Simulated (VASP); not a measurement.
# Si (Imma) in VASP: G0W0 quasiparticle levels with PBE

Aim: the G0W0 quasiparticle levels of Si with PBE.

Everything below comes from runs of VASP 6.6.1. Logs are shortened: lines on timing, memory, paths and dates and some standing lists are left out, and cuts for length are marked.

**1. The cell of the first run**

The structure is orthorhombic, space group Imma (No. 74). The conventional cell has a = 3.792 Å, b = 3.907 Å, c = 5.444 Å, α = 90.00°, β = 90.00°, γ = 90.00°. Within 3.1 Å of Si (site symmetry mm2) lie 4 Si at 2.35 to 2.37 Å.

**2. G0W0 quasiparticle levels, PBE**

The input, POSCAR:

```
Si
1.0
   -0.0408317834      2.7221188957      2.7221188957
    2.7221188957     -0.0408317834      2.7221188957
    2.6812871123      2.6812871123      0.0000000000
Si
2
Direct
   -0.0018816685     -0.0018816685      0.0018816685
    0.2518816685      0.2518816685      0.2481183315
```

The input, INCAR.step1:

```
ALGO     = Normal         # electronic algorithm
EDIFF    = 1E-8           # SCF threshold, eV
ENCUT    = 500            # plane-wave cutoff, eV
GGA      = PE             # functional
ISMEAR   = 0              # smearing method
LASPH    = True           # aspherical terms in the spheres
LCHARG   = False          # write CHGCAR
LREAL    = False          # projectors in reciprocal space
LWAVE    = True           # write WAVECAR
NELM     = 100            # most SCF steps
PREC     = Accurate       # precision mode
SIGMA    = 0.01           # smearing width, eV
```

The input, INCAR.step2:

```
ALGO     = Exact          # electronic algorithm
EDIFF    = 1E-8           # SCF threshold, eV
ENCUT    = 500            # plane-wave cutoff, eV
GGA      = PE             # functional
ISMEAR   = 0              # smearing method
ISTART   = 1            
LASPH    = True           # aspherical terms in the spheres
LCHARG   = False          # write CHGCAR
LOPTICS  = True           # frequency-dependent dielectric function
LREAL    = False          # projectors in reciprocal space
LWAVE    = True           # write WAVECAR
NBANDS   = 172            # bands
NELM     = 1              # most SCF steps
PREC     = Accurate       # precision mode
SIGMA    = 0.01           # smearing width, eV
```

The input, INCAR.step3:

```
ALGO     = EVGW0          # electronic algorithm
EDIFF    = 1E-8           # SCF threshold, eV
ENCUT    = 500            # plane-wave cutoff, eV
ENCUTGW  = 150.0          # cutoff of the response function
GGA      = PE             # functional
ISMEAR   = 0              # smearing method
ISTART   = 1            
LASPH    = True           # aspherical terms in the spheres
LCHARG   = False          # write CHGCAR
LREAL    = False          # projectors in reciprocal space
LWAVE    = False          # write WAVECAR
NBANDS   = 172            # bands
NBANDSGW = 12           
NELMGW   = 1            
NOMEGA   = 96             # frequency points
OMEGAMAX = 30           
PREC     = Accurate       # precision mode
PRECFOCK = Fast         
SIGMA    = 0.01           # smearing width, eV
```

The input, KPOINTS:

```
k-points
0
Gamma
  4 4 4
```

Potentials or basis: VASP PAW PBE potentials, release 64 (Si_GW).

On the command line:

```console
$ cat potpaw_PBE.64/Si_GW/POTCAR > POTCAR
$ cp INCAR.step1 INCAR
$ mpirun -np 1 vasp_std > vasp.out
$ cp INCAR.step2 INCAR
$ mpirun -np 1 vasp_std > vasp.out
$ cp INCAR.step3 INCAR
$ mpirun -np 1 vasp_std > vasp.out
```

OUTCAR:

```text
EDIFF = 1E-8
   ENCUT = 500
   ENCUTGW = 150.0
   GGA = PE
   ISMEAR = 0
   ISTART = 1
   LASPH = True
   LREAL = False
   NELMGW = 1
   PREC = Accurate
   PRECFOCK = Fast

 ion  position               nearest neighbor table
   1  0.998  0.998  0.002-   2 2.35   2 2.35   2 2.37   2 2.37
   2  0.252  0.252  0.248-   1 2.35   1 2.35   1 2.37   1 2.37

  LATTYP: Found a body centered orthorhombic cell.
 ALAT       =     3.7919125988
 B/A-ratio  =     1.0304568528
 C/A-ratio  =     1.4357498095

  Lattice vectors:

 A1 = (   0.0408317834,  -2.7221188957,  -2.7221188957)
 A2 = (  -0.0408317834,   2.7221188957,  -2.7221188957)
 A3 = (   2.7221188957,  -0.0408317834,   2.7221188957)

Analysis of symmetry for initial positions (statically):
=====================================================================
 Subroutine PRICEL returns:
 Original cell was already a primitive cell.

 Routine SETGRP: Setting up the symmetry group for a
 body centered orthorhombic supercell.

 Subroutine GETGRP returns: Found  8 space group operations
 (whereof  4 operations were pure point group operations)
 out of a pool of  8 trial point group operations.

The static configuration has the point symmetry C_2v.
 The point group associated with its full space group is D_2h.

Analysis of symmetry for dynamics (positions and initial velocities):
=====================================================================
 Subroutine PRICEL returns:
 Original cell was already a primitive cell.

 Routine SETGRP: Setting up the symmetry group for a
 body centered orthorhombic supercell.

 Subroutine GETGRP returns: Found  8 space group operations
 (whereof  4 operations were pure point group operations)
 out of a pool of  8 trial point group operations.

The dynamic configuration has the point symmetry C_2v.
 The point group associated with its full space group is D_2h.

 Subroutine INISYM returns: Found  8 space group operations
 (whereof  4 operations are pure point group operations),
 and found     1 'primitive' translations

----------------------------------------------------------------------------------------

                                     Primitive cell
[... 84 lines left out ...]
   EDIFF  = 0.1E-07   stopping-criterion for ELM
   LREAL  =      F    real-space projection
   EDIFFG = 0.1E-06   stopping-criterion for IOM
   NSW    =      0    number of steps for IOM
   IBRION =     -1    ionic relax: 0-MD 1-quasi-New 2-CG
   NFREE  =      0    steps in history (QN), initial steepest desc. (CG)
   ISIF   =      0    stress and relaxation
   ISYM   =      3    0-nonsym 1-usesym 2-fastsym
   POTIM  = 0.5000    time-step for ionic-motion
   TEBEG  =    0.0;   TEEND  =   0.0 temperature during run
   PSTRESS=    0.0 pullay stress
   NELECT =       8.0000    total number of electrons
   NUPDOWN=      -1.0000    fix difference up-down
   EMIN   =  10.00;   EMAX   =-10.00  energy-range for DOS
   EFERMI =   0.00;   METHOD = LEGACY
   ISMEAR =     0;   SIGMA  =   0.01  broadening in eV -4-tet -1-fermi 0-gaus
   EFERMI_NEDOS =   21; number of points for ismear=-14 and -15
   IALGO  =     38    algorithm
   IMIX   =      4    mixing-type and parameters
     AMIX     =   0.40;   BMIX     =  1.00
     AMIX_MAG =   1.60;   BMIX_MAG =  1.00
  volume/ion in A,a.u.               =      20.17       136.09
  Fermi-wavevector in a.u.,A,eV,Ry     =   0.954744  1.804205 12.402204  0.911536
  Thomas-Fermi vector in A             =   2.083519
   LORBIT       =      0    0 simple, 1 ext, 2 COOP (PROOUT), +10 PAW based schemes
   GGA     = PE    functional components
   LHFCALC =     T    Hartree Fock is set to
   PRECFOCK=fast      Normal, Fast or Accurate (Low or Medium for compatibility)
   ENCUT4O =  -1.0   cutoff for four orbital integrals eV
   NKREDX  =     1    reduce k-point grid by
   NKREDY  =     1    reduce k-point grid by
   NKREDZ  =     1    reduce k-point grid by
   AEXX    =    1.0000 exact exchange contribution
   HFSCREEN=    0.0000 screening length (either q_TF or 0.3 A-1)
   HFSCREENC=   0.0000 screening length for correlation (either q_TF or 0.3 A-1)
   ENCUTFOCK=  -1.0 apply spherical cutoff to Coloumb kernel
   IVDW    =     0    specifies the selected vdW correction
   LEPSILON=     F    determine dielectric tensor
   LRPA    =     F    only Hartree local field effects (RPA)
   LRPAFORCE           =     F    calculate RPA forces
   ENCUTGW             = 150.0    cutoff for response function in eV
   ENCUTGWSOFT         = 120.0    soft cutoff for Coulomb kernel in GW response function in eV
   ENCUTLF             =  -1.0    cutoff for local field effects
   NELMGW              =     1    number of iterations in solving QP/BSE equation
   NELMHF              =     1    number of iterations in the inner HF iteration
   NKREDLFX            =     1    NKREDLFY  =   1   NKREDLFZ  =   1
 non-spin polarized calculation
 Gauss-broadening in eV      SIGMA  =   0.01
  energy-cutoff  :      500.00
  volume of cell :       40.33
 maximum number of plane-waves:      1034
  NGX = 16; NGY = 16; NGZ = 16
   NGX = 13   NGY = 13   NGZ = 13
 maximum number of plane-waves:       174

 QP shifts <psi_nk| G(iteration)W_0 |psi_nk>: iteration 1
 for sc-GW calculations column KS-energies equals QP-energies in previous step
 and V_xc(KS)=  KS-energies - (<T + V_ion + V_H > + <T+V_H+V_ion>^1  + <V_x>^1)

 k-point   1 :       0.0000    0.0000    0.0000
  band No.  KS-energies  QP-energies   sigma(KS)   V_xc(KS)     V^pw_x(r,r')   Z            occupation Imag(sigma)

      1      -6.4846      -6.9710     -11.1587     -10.4406     -17.4666       0.6773       2.0000       1.2238
      2       5.3075       4.7700     -12.0531     -11.3454     -12.9675       0.7595       2.0000       0.0462
      3       5.4296       4.8926     -12.1029     -11.3957     -13.0094       0.7594       2.0000       0.0458
      4       5.5754       5.0401     -12.1592     -11.4542     -13.0541       0.7593       2.0000       0.0454
      5       7.8128       7.9178      -9.9219     -10.0608      -5.5953       0.7556       0.0000      -0.1000
      6       7.8690       7.9850     -10.0244     -10.1782      -5.6464       0.7536       0.0000      -0.1032
      7       8.1509       8.2601      -9.9637     -10.1086      -5.5313       0.7530       0.0000      -0.1077
      8       8.8272       9.0444     -10.6646     -10.9550      -5.7841       0.7481       0.0000      -0.1257
      9      13.1347      13.3015      -9.7664      -9.9893      -4.1851       0.7480       0.0000      -0.2649
     10      13.1468      13.3135      -9.7656      -9.9890      -4.1839       0.7459       0.0000      -0.2645
     11      13.3720      13.1217      -8.0371      -7.7126      -2.5914       0.7714       0.0000      -0.3265
     12      16.6341      16.4492      -8.5555      -8.3105      -2.2344       0.7547       0.0000      -0.6525
[... 260 lines left out ...]
      1      -2.1991      -2.6927     -11.6927     -10.9800     -16.0613       0.6925       2.0000       0.5333
      2      -2.1991      -2.6927     -11.6927     -10.9800     -16.0613       0.6925       2.0000       0.5333
      3       1.6027       1.0214     -10.8005     -10.0059     -12.9007       0.7316       2.0000       0.1293
      4       1.6027       1.0214     -10.8005     -10.0059     -12.9007       0.7316       2.0000       0.1293
      5       9.6942       9.6657      -9.6049      -9.5673      -4.8841       0.7564       0.0000      -0.1422
      6       9.6942       9.6657      -9.6049      -9.5673      -4.8841       0.7564       0.0000      -0.1422
      7      10.3978      10.5175      -9.9470     -10.1081      -4.6806       0.7435       0.0000      -0.1915
      8      10.3978      10.5175      -9.9470     -10.1081      -4.6806       0.7435       0.0000      -0.1915
      9      15.8857      15.9720     -10.5485     -10.6671      -3.8737       0.7279       0.0000      -0.5988
     10      15.8857      15.9720     -10.5485     -10.6671      -3.8737       0.7279       0.0000      -0.5988
     11      18.4849      18.5753     -10.3103     -10.4335      -3.3833       0.7331       0.0000      -0.7966
     12      18.4849      18.5753     -10.3103     -10.4335      -3.3833       0.7331       0.0000      -0.7966
```

OUTCAR.step1:

```text
EDIFF = 1E-8
   ENCUT = 500
   GGA = PE
   ISMEAR = 0
   LASPH = True
[... 413 lines left out ...]
 -----------------------------------------------------------------------------------
      2.68129      2.68129      5.43399        -0.000000     -0.000000      0.004279
      1.34064      1.34064      1.37130         0.000000      0.000000     -0.004279
 -----------------------------------------------------------------------------------
    total drift:                               -0.000000     -0.000000     -0.000000

  FREE ENERGIE OF THE ION-ELECTRON SYSTEM (eV)
  ---------------------------------------------------
  free  energy   TOTEN  =       -10.6467537478 eV

  energy  without entropy=      -10.6467537478  energy(sigma->0) =      -10.64675375
```

OUTCAR.step2:

```text
EDIFF = 1E-8
   ENCUT = 500
   GGA = PE
   ISMEAR = 0
[... 892 lines left out ...]
  --------------------------------------------------------------------------------------------------------------
     0.00000    24.67004    24.67004    24.91850    -0.13551     0.00000     0.00000
     1.82738    37.42591    37.42591    38.24496    -0.41784     0.00000     0.00000
     3.65475    -8.94151    -8.94151   -10.79737     8.81610     0.00000     0.00000
     5.48213   -13.54186   -13.54186   -13.65076    -0.14943     0.00000     0.00000
     7.30950    -2.27594    -2.27594    -2.22169    -0.35242     0.00000     0.00000
     9.13688    -3.76443    -3.76443    -2.99171     0.35504     0.00000     0.00000
[... 92 lines left out ...]
   179.08283     0.98896     0.98896     0.98896    -0.00008     0.00000     0.00000
   180.91020     0.98920     0.98920     0.98919    -0.00008     0.00000     0.00000
```

It took 7.6 min on 1 thread of Intel Xeon 8259CL, shared host; peak memory 0.57 GiB.

What came out:

- Quasiparticle gap: 0.85 eV
- Least direct quasiparticle gap: 2.88 eV
- Band gap of the starting levels on the mesh: 0.35 eV
- Least direct gap of the starting levels on the mesh: 2.24 eV

Caveat: the k points lie up to 0.50 Å⁻¹ apart; screening cutoff and mesh are small and nothing is extrapolated, so the quasiparticle values aren't converged.

Refining the calculation:

The output of the VASP run above holds a warning:

```
Automatic setting of frequency mesh for GW failed. Frequency mesh
properly not suitable for determining QP energies. Consider
increasing number of kpoints.
```

The frequency grid, with NOMEGA = 96 and OMEGAMAX = 30, is too coarse for a Kohn–Sham gap of 0.35 eV. The warning speaks of k-points, but it appears when OMEGAMAX/NOMEGA is more than about half the Kohn–Sham gap, and a denser frequency grid ends it on the same k mesh.

The run was repeated with this line in the INCAR, and nothing else changed:

```
NOMEGA = 192
```

The warning no longer appears. A third run, with NOMEGA = 288, tests whether that is enough.

|  | first run | second run | third run |
| --- | --- | --- | --- |
| quasiparticle gap (eV) | 0.85 | 0.84 | 0.84 |
| least direct quasiparticle gap (eV) | 2.88 | 2.87 | 2.87 |

Here the coarse grid did little harm: the three values of the gap lie within 0.01 eV, and those of the direct gap within 0.01 eV. That could only be known by checking. The k mesh, the bands and the response cutoff are unchanged, so this says nothing about their convergence.

All runs used VASP 6.6.1, the later ones in a build with local bug fixes that don't change this comparison. The second took 226 s on one core of an Intel Xeon 6975P-C, on a shared host.
